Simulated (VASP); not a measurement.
# CuCl (F-43m) in VASP: settings compared

Aim: see how the results for CuCl move with the level of theory and the settings. Levels: r2SCAN, PBE. Tasks: G0W0 quasiparticle levels.

Program: VASP 6.6.1. These are calculated values, not measurements. Logs are shortened: lines on timing, memory, paths and dates and some standing lists are left out, and cuts for length are marked.

## 1. The cell of the first run

The structure is cubic, space group F-43m (No. 216). Conventional cell: a = 5.420 Å, b = 5.420 Å, c = 5.420 Å, α = 90.00°, β = 90.00°, γ = 90.00°. Cu (site symmetry -43m) has 4 Cl at 2.35 Å within 3.1 Å. Cl (site symmetry -43m) has 4 Cu at 2.35 Å within 3.1 Å.

## 2. G0W0 quasiparticle levels, r2SCAN

POSCAR

```
CuCl
1.0
    0.0000000000      2.7100000000      2.7100000000
    2.7100000000      0.0000000000      2.7100000000
    2.7100000000      2.7100000000      0.0000000000
Cu Cl
1 1
Direct
    0.0000000000      0.0000000000      0.0000000000
    0.2500000000      0.2500000000      0.2500000000
```

INCAR.step1

```
SYSTEM = CuCl
  PREC = Accurate
  ENCUT = 500
  EDIFF = 1E-8
  ISMEAR = 0
  SIGMA = 0.01
  LREAL = .FALSE.
  LASPH = .TRUE.
  NELM = 80
  ALGO = Normal
  LWAVE = .TRUE.
  LCHARG = .FALSE.
  METAGGA = R2SCAN
  LMIXTAU = .TRUE.
```

INCAR.step2

```
SYSTEM = CuCl
  PREC = Accurate
  ENCUT = 500
  EDIFF = 1E-8
  ISMEAR = 0
  SIGMA = 0.01
  LREAL = .FALSE.
  LASPH = .TRUE.
  NELM = 1
  ALGO = Exact
  LWAVE = .TRUE.
  LCHARG = .FALSE.
  METAGGA = R2SCAN
  LMIXTAU = .TRUE.
  NBANDS = 196
  LOPTICS = .TRUE.
  ISTART = 1
```

INCAR.step3

```
SYSTEM = CuCl
  PREC = Accurate
  ENCUT = 500
  EDIFF = 1E-8
  ISMEAR = 0
  SIGMA = 0.01
  LREAL = .FALSE.
  LASPH = .TRUE.
  ALGO = EVGW0
  LWAVE = .FALSE.
  LCHARG = .FALSE.
  METAGGA = R2SCAN
  LMIXTAU = .TRUE.
  NELMGW = 1
  NBANDS = 196
  ENCUTGW = 113.3
  NOMEGA = 48
  PRECFOCK = Fast
  ISTART = 1
  NBANDSGW = 17
```

KPOINTS

```
Automatic mesh
0
G
  4 4 4
  0 0 0
```

Potentials or basis: VASP PAW PBE potentials, release 64 (Cu_GW, Cl_GW).

Run with:

```
cat potpaw_PBE.64/Cu_GW/POTCAR potpaw_PBE.64/Cl_GW/POTCAR > POTCAR
cp INCAR.step1 INCAR
mpirun -np 1 vasp_std > vasp.out
cp INCAR.step2 INCAR
mpirun -np 1 vasp_std > vasp.out
cp INCAR.step3 INCAR
mpirun -np 1 vasp_std > vasp.out
```

OUTCAR:

```text
SYSTEM = CuCl
   PREC = Accurate
   ENCUT = 500
   EDIFF = 1E-8
   ISMEAR = 0
   LREAL = .FALSE.
   LASPH = .TRUE.
   METAGGA = R2SCAN
   NELMGW = 1
   ENCUTGW = 113.3
   PRECFOCK = Fast
   ISTART = 1

 ion  position               nearest neighbor table
   1  0.000  0.000  0.000-   2 2.35   2 2.35   2 2.35   2 2.35
   2  0.250  0.250  0.250-   1 2.35   1 2.35   1 2.35   1 2.35

  LATTYP: Found a face centered cubic cell.
 ALAT       =     5.4200000000

  Lattice vectors:

 A1 = (   0.0000000000,   2.7100000000,   2.7100000000)
 A2 = (   2.7100000000,   0.0000000000,   2.7100000000)
 A3 = (   2.7100000000,   2.7100000000,   0.0000000000)

Analysis of symmetry for initial positions (statically):
=====================================================================
 Subroutine PRICEL returns:
 Original cell was already a primitive cell.

 Routine SETGRP: Setting up the symmetry group for a
 face centered cubic supercell.

 Subroutine GETGRP returns: Found 24 space group operations
 (whereof 24 operations were pure point group operations)
 out of a pool of 48 trial point group operations.

The static configuration has the point symmetry T_d .

Analysis of symmetry for dynamics (positions and initial velocities):
=====================================================================
 Subroutine PRICEL returns:
 Original cell was already a primitive cell.

 Routine SETGRP: Setting up the symmetry group for a
 face centered cubic supercell.

 Subroutine GETGRP returns: Found 24 space group operations
 (whereof 24 operations were pure point group operations)
 out of a pool of 48 trial point group operations.

The dynamic configuration has the point symmetry T_d .

 Subroutine INISYM returns: Found 24 space group operations
 (whereof 24 operations are pure point group operations),
 and found     1 'primitive' translations

----------------------------------------------------------------------------------------

                                     Primitive cell

  volume of cell :      39.8050

  direct lattice vectors                    reciprocal lattice vectors
[... 46 lines left out ...]
  0.500000  0.000000  0.000000      4.000000
  0.250000  0.250000  0.000000      6.000000
  0.500000  0.250000  0.000000     24.000000
 -0.250000  0.250000  0.000000     12.000000
  0.500000  0.500000  0.000000      3.000000
 -0.250000  0.500000  0.250000      6.000000
   k-points           NKPTS =      8   k-points in BZ     NKDIM =     64   number of bands    NBANDS=    196
   number of dos      NEDOS =    301   number of ions     NIONS =      2
   total plane-waves  NPLWV =  21952
   dimension x,y,z NGX =    28 NGY =   28 NGZ =   28
   dimension x,y,z NGXF=    56 NGYF=   56 NGZF=   56
   ions per type =               1   1
   NGX,Y,Z   is equivalent  to a cutoff of  12.15, 12.15, 12.15 a.u.
   NGXF,Y,Z  is equivalent  to a cutoff of  24.29, 24.29, 24.29 a.u.
 SYSTEM =  CuCl
   PREC   = accura    normal or accurate (medium, high low for compatibility)
   ISTART =      1    job   : 0-new  1-cont  2-samecut
   ICHARG =      0    charge: 1-file 2-atom 10-const
   ISPIN  =      1    spin polarized calculation?
   LNONCOLLINEAR =      F non collinear calculations
   LSORBIT =      F    spin-orbit coupling
   LASPH  =      T    aspherical Exc in radial PAW
   ENCUT  =  500.0 eV  36.75 Ry    6.06 a.u.   6.99  6.99  6.99*2*pi/ulx,y,z
   NELM   =     60;   NELMIN=  2; NELMDL=  0     # of ELM steps
   EDIFF  = 0.1E-07   stopping-criterion for ELM
   LREAL  =      F    real-space projection
   EDIFFG = 0.1E-06   stopping-criterion for IOM
   NSW    =      0    number of steps for IOM
   IBRION =     -1    ionic relax: 0-MD 1-quasi-New 2-CG
   NFREE  =      0    steps in history (QN), initial steepest desc. (CG)
   ISIF   =      0    stress and relaxation
   ISYM   =      3    0-nonsym 1-usesym 2-fastsym
   POTIM  = 0.5000    time-step for ionic-motion
   TEBEG  =    0.0;   TEEND  =   0.0 temperature during run
   PSTRESS=    0.0 pullay stress
   NELECT =      18.0000    total number of electrons
   NUPDOWN=      -1.0000    fix difference up-down
   EMIN   =  10.00;   EMAX   =-10.00  energy-range for DOS
   EFERMI =   0.00;   METHOD = LEGACY
   ISMEAR =     0;   SIGMA  =   0.01  broadening in eV -4-tet -1-fermi 0-gaus
   EFERMI_NEDOS =   21; number of points for ismear=-14 and -15
   IALGO  =     38    algorithm
   IMIX   =      4    mixing-type and parameters
     AMIX     =   0.40;   BMIX     =  1.00
     AMIX_MAG =   1.60;   BMIX_MAG =  1.00
  volume/ion in A,a.u.               =      19.90       134.31
  Fermi-wavevector in a.u.,A,eV,Ry     =   1.256569  2.374571 21.483135  1.578966
  Thomas-Fermi vector in A             =   2.390271
   LORBIT       =      0    0 simple, 1 ext, 2 COOP (PROOUT), +10 PAW based schemes
   METAGGA = R2SCAN    functional components
   LHFCALC =     T    Hartree Fock is set to
   PRECFOCK=fast      Normal, Fast or Accurate (Low or Medium for compatibility)
   ENCUT4O =  -1.0   cutoff for four orbital integrals eV
   NKREDX  =     1    reduce k-point grid by
   NKREDY  =     1    reduce k-point grid by
   NKREDZ  =     1    reduce k-point grid by
   AEXX    =    1.0000 exact exchange contribution
   HFSCREEN=    0.0000 screening length (either q_TF or 0.3 A-1)
   HFSCREENC=   0.0000 screening length for correlation (either q_TF or 0.3 A-1)
   ENCUTFOCK=  -1.0 apply spherical cutoff to Coloumb kernel
   IVDW    =     0    specifies the selected vdW correction
   LEPSILON=     F    determine dielectric tensor
   LRPA    =     F    only Hartree local field effects (RPA)
   LRPAFORCE           =     F    calculate RPA forces
   ENCUTGW             = 113.3    cutoff for response function in eV
   ENCUTGWSOFT         =  90.6    soft cutoff for Coulomb kernel in GW response function in eV
   ENCUTLF             =  -1.0    cutoff for local field effects
   NELMGW              =     1    number of iterations in solving QP/BSE equation
   NELMHF              =     1    number of iterations in the inner HF iteration
   NKREDLFX            =     1    NKREDLFY  =   1   NKREDLFZ  =   1
 non-spin polarized calculation
 Gauss-broadening in eV      SIGMA  =   0.01
  energy-cutoff  :      500.00
  volume of cell :       39.81
 maximum number of plane-waves:      1036
  NGX = 16; NGY = 16; NGZ = 16
   NGX = 13   NGY = 13   NGZ = 13
 maximum number of plane-waves:       116
 NGX is ok and might be reduce to    14

 QP shifts <psi_nk| G(iteration)W_0 |psi_nk>: iteration 1
 for sc-GW calculations column KS-energies equals QP-energies in previous step
 and V_xc(KS)=  KS-energies - (<T + V_ion + V_H > + <T+V_H+V_ion>^1  + <V_x>^1)

 k-point   1 :       0.0000    0.0000    0.0000
  band No.  KS-energies  QP-energies   sigma(KS)   V_xc(KS)     V^pw_x(r,r')   Z            occupation Imag(sigma)

      1     -14.9884     -15.0185     -15.9422     -15.8953     -24.1749       0.6422       2.0000       1.3106
      2      -2.3316      -3.0507     -16.6674     -15.6438     -21.0767       0.7025       2.0000       0.2994
      3      -2.3316      -3.0507     -16.6674     -15.6438     -21.0767       0.7025       2.0000       0.2994
      4      -2.3316      -3.0507     -16.6674     -15.6438     -21.0767       0.7025       2.0000       0.2994
      5       1.3862       0.5588     -20.8468     -19.5861     -28.6466       0.6563       2.0000       0.2146
      6       1.3862       0.5588     -20.8468     -19.5861     -28.6466       0.6563       2.0000       0.2146
[... 143 lines left out ...]
      3      -3.1829      -4.0362     -15.2363     -14.0540     -18.8970       0.7217       2.0000       0.2735
      4      -2.5575      -3.3799     -15.5700     -14.4448     -18.8303       0.7309       2.0000       0.2150
      5       1.1863       0.3412     -19.4017     -18.1243     -26.6465       0.6616       2.0000       0.2330
      6       1.2900       0.4873     -20.6665     -19.4387     -28.4419       0.6538       2.0000       0.2282
[... 9 lines left out ...]
     16      16.9349      17.2750      -9.5260      -9.9573      -4.2998       0.7886       0.0000      -0.4743
     17      17.3054      17.9845     -10.4928     -11.3526      -4.8931       0.7899       0.0000      -0.4681
```

OUTCAR.step1:

```text
SYSTEM = CuCl
   PREC = Accurate
   ENCUT = 500
   EDIFF = 1E-8
   ISMEAR = 0
   LREAL = .FALSE.
   LASPH = .TRUE.
[... 329 lines left out ...]
      0.00000      0.00000      0.00000         0.000000      0.000000      0.000000
      1.35500      1.35500      1.35500        -0.000000     -0.000000     -0.000000
 -----------------------------------------------------------------------------------
    total drift:                                0.000009      0.000009      0.000009

  FREE ENERGIE OF THE ION-ELECTRON SYSTEM (eV)
  ---------------------------------------------------
  free  energy   TOTEN  =       -17.9671891198 eV

  energy  without entropy=      -17.9671891198  energy(sigma->0) =      -17.96718912
```

Wall time 8.8 min (1 thread of Intel Xeon 8259CL, shared host); peak memory 0.41 GiB.

Results:

```yaml
Quasiparticle_gap: 1.91 eV
Least_direct_quasiparticle_gap: 1.91 eV
Band_gap_of_the_starting_levels_on_the_mesh: 0.87 eV
Least_direct_gap_of_the_starting_levels_on_the_mesh: 0.87 eV
```

Caveat: the k points lie up to 0.50 Å⁻¹ apart; screening cutoff and mesh are small and nothing is extrapolated, so the quasiparticle values aren't converged.

## 3. G0W0 quasiparticle levels, PBE

POSCAR is that of step 2.

INCAR.step1

```
SYSTEM = CuCl
PREC = Accurate
ENCUT = 500
EDIFF = 1E-8
ISMEAR = 0
SIGMA = 0.01
LREAL = .False.
LASPH = .True.
NELM = 60
ALGO = Normal
LWAVE = .True.
LCHARG = .False.
GGA = PE
```

INCAR.step2

```
SYSTEM = CuCl
PREC = Accurate
ENCUT = 500
EDIFF = 1E-8
ISMEAR = 0
SIGMA = 0.01
LREAL = .False.
LASPH = .True.
NELM = 1
ALGO = Exact
LWAVE = .True.
LCHARG = .False.
GGA = PE
NBANDS = 563
LOPTICS = .True.
ISTART = 1
```

INCAR.step3

```
SYSTEM = CuCl
PREC = Accurate
ENCUT = 500
EDIFF = 1E-8
ISMEAR = 0
SIGMA = 0.01
LREAL = .False.
LASPH = .True.
ALGO = EVGW0
LWAVE = .False.
LCHARG = .False.
GGA = PE
NELMGW = 1
NBANDS = 563
ENCUTGW = 200
NOMEGA = 48
PRECFOCK = Fast
ISTART = 1
NBANDSGW = 17
```

KPOINTS

```
Automatic mesh
0
Gamma
  2 2 2
  0 0 0
```

Potentials or basis: VASP PAW PBE potentials, release 64 (Cu_GW, Cl_GW).

Run with:

```
cat potpaw_PBE.64/Cu_GW/POTCAR potpaw_PBE.64/Cl_GW/POTCAR > POTCAR
cp INCAR.step1 INCAR
mpirun -np 1 vasp_std > vasp.out
cp INCAR.step2 INCAR
mpirun -np 1 vasp_std > vasp.out
cp INCAR.step3 INCAR
mpirun -np 1 vasp_std > vasp.out
```

OUTCAR:

```text
SYSTEM = CuCl
   PREC = Accurate
   ENCUT = 500
   EDIFF = 1E-8
   ISMEAR = 0
   LREAL = .False.
   LASPH = .True.
   GGA = PE
   NELMGW = 1
   ENCUTGW = 200
   PRECFOCK = Fast
   ISTART = 1

 ion  position               nearest neighbor table
   1  0.000  0.000  0.000-   2 2.35   2 2.35   2 2.35   2 2.35
   2  0.250  0.250  0.250-   1 2.35   1 2.35   1 2.35   1 2.35

  LATTYP: Found a face centered cubic cell.
 ALAT       =     5.4200000000

  Lattice vectors:

[... 149 lines left out ...]
   ENCUTGWSOFT         = 160.0    soft cutoff for Coulomb kernel in GW response function in eV
   ENCUTLF             =  -1.0    cutoff for local field effects
   NELMGW              =     1    number of iterations in solving QP/BSE equation
   NELMHF              =     1    number of iterations in the inner HF iteration
   NKREDLFX            =     1    NKREDLFY  =   1   NKREDLFZ  =   1
 non-spin polarized calculation
 Gauss-broadening in eV      SIGMA  =   0.01
  energy-cutoff  :      500.00
  volume of cell :       39.81
 maximum number of plane-waves:      1008
 NGX is ok and might be reduce to    28
  NGX = 16; NGY = 16; NGZ = 16
   NGX = 13   NGY = 13   NGZ = 13
 maximum number of plane-waves:       266

 QP shifts <psi_nk| G(iteration)W_0 |psi_nk>: iteration 1
 for sc-GW calculations column KS-energies equals QP-energies in previous step
 and V_xc(KS)=  KS-energies - (<T + V_ion + V_H > + <T+V_H+V_ion>^1  + <V_x>^1)

 k-point   1 :       0.0000    0.0000    0.0000
  band No.  KS-energies  QP-energies   sigma(KS)   V_xc(KS)     V^pw_x(r,r')   Z            occupation Imag(sigma)

      1     -13.7555     -14.4344     -16.0108     -14.9016     -24.1383       0.6121       2.0000       1.3270
      2      -1.7574      -2.6095     -16.6106     -15.2945     -21.7283       0.6475       2.0000       0.4169
      3      -1.7574      -2.6095     -16.6106     -15.2945     -21.7283       0.6475       2.0000       0.4169
      4      -1.7574      -2.6095     -16.6106     -15.2945     -21.7283       0.6475       2.0000       0.4169
      5       1.4424       0.7566     -20.1000     -18.9287     -28.5375       0.5855       2.0000       0.2039
      6       1.4424       0.7566     -20.1000     -18.9287     -28.5375       0.5855       2.0000       0.2039
[... 38 lines left out ...]
      3      -1.8512      -2.8093     -15.7515     -14.3146     -19.5791       0.6668       2.0000       0.2833
      4      -1.8512      -2.8093     -15.7515     -14.3146     -19.5791       0.6668       2.0000       0.2833
      5       1.3341       0.6509     -18.8723     -17.7128     -26.9422       0.5892       2.0000       0.2462
      6       1.5639       0.8959     -19.5036     -18.3824     -27.2896       0.5958       2.0000       0.1918
[... 9 lines left out ...]
     16      16.6390      17.0305     -11.8506     -12.4222      -5.8104       0.6850       0.0000      -0.4499
     17      16.6390      17.0305     -11.8506     -12.4222      -5.8104       0.6850       0.0000      -0.4499
```

OUTCAR.step2:

```text
SYSTEM = CuCl
   PREC = Accurate
   ENCUT = 500
   EDIFF = 1E-8
[... 605 lines left out ...]
  --------------------------------------------------------------------------------------------------------------
     0.00000   -93.28020   -93.28020   -93.28020     0.00000    -0.00000     0.00000
     4.16868     6.10326     6.10326     6.10326     0.00000    -0.00000     0.00000
     8.33736    -5.03244    -5.03244    -5.03244     0.00000     0.00000     0.00000
    12.50605    -2.62702    -2.62702    -2.62702    -0.00000     0.00000    -0.00000
    16.67473     0.17015     0.17015     0.17015    -0.00000    -0.00000    -0.00000
    20.84341    -0.10757    -0.10757    -0.10757     0.00000     0.00000    -0.00000
[... 92 lines left out ...]
   408.53086     0.99533     0.99533     0.99533     0.00000     0.00000    -0.00000
   412.69955     0.99543     0.99543     0.99543     0.00000     0.00000    -0.00000
```

Run time: 32 s. Hardware: 1 thread of Intel Xeon 6975P-C (Granite Rapids), shared host; peak memory 0.31 GiB.

What came out:

```yaml
Quasiparticle_gap: 1.21 eV
Least_direct_quasiparticle_gap: 1.21 eV
Band_gap_of_the_starting_levels_on_the_mesh: 0.62 eV
Least_direct_gap_of_the_starting_levels_on_the_mesh: 0.62 eV
```

Caveat: the k points lie up to 1.00 Å⁻¹ apart; screening cutoff and mesh are small and nothing is extrapolated, so the quasiparticle values aren't converged.

(Continued in part 2 of 3.)

A closer look at the VASP input:

The output of one of the VASP runs behind these results (step 3: CuCl, PBE, 2×2×2 mesh) holds a warning:

```
Automatic setting of frequency mesh for GW failed. Frequency mesh
properly not suitable for determining QP energies. Consider
increasing number of kpoints.
```

The frequency grid, with NOMEGA = 48 and OMEGAMAX left to VASP, is too coarse for a Kohn–Sham gap of 0.62 eV. The warning speaks of k-points, but it appears when OMEGAMAX/NOMEGA is more than about half the Kohn–Sham gap, and a denser frequency grid ends it on the same k mesh.

So the calculation was run again with these lines in the INCAR, and nothing else changed:

```
NOMEGA = 112
OMEGAMAX = 30
```

The warning no longer appears. A third run, with NOMEGA = 208, tests whether that is enough.

|  | first run | second run | third run |
| --- | --- | --- | --- |
| quasiparticle gap (eV) | 1.21 | 1.15 | 1.08 |

The gap is not yet settled: the two finer grids differ by 0.07 eV. VASP's default broadening (CSHIFT) shrinks with the grid's spacing, so finer grids also sharpen the poles, and the three values, 1.08 to 1.21 eV, show the uncertainty from this source. The k mesh, the bands and the response cutoff are unchanged, so this says nothing about their convergence.

All runs used VASP 6.6.1, the later ones in a build with local bug fixes that don't change this comparison. The second took 57 s on one core of an Intel Xeon 6975P-C, on a shared host.
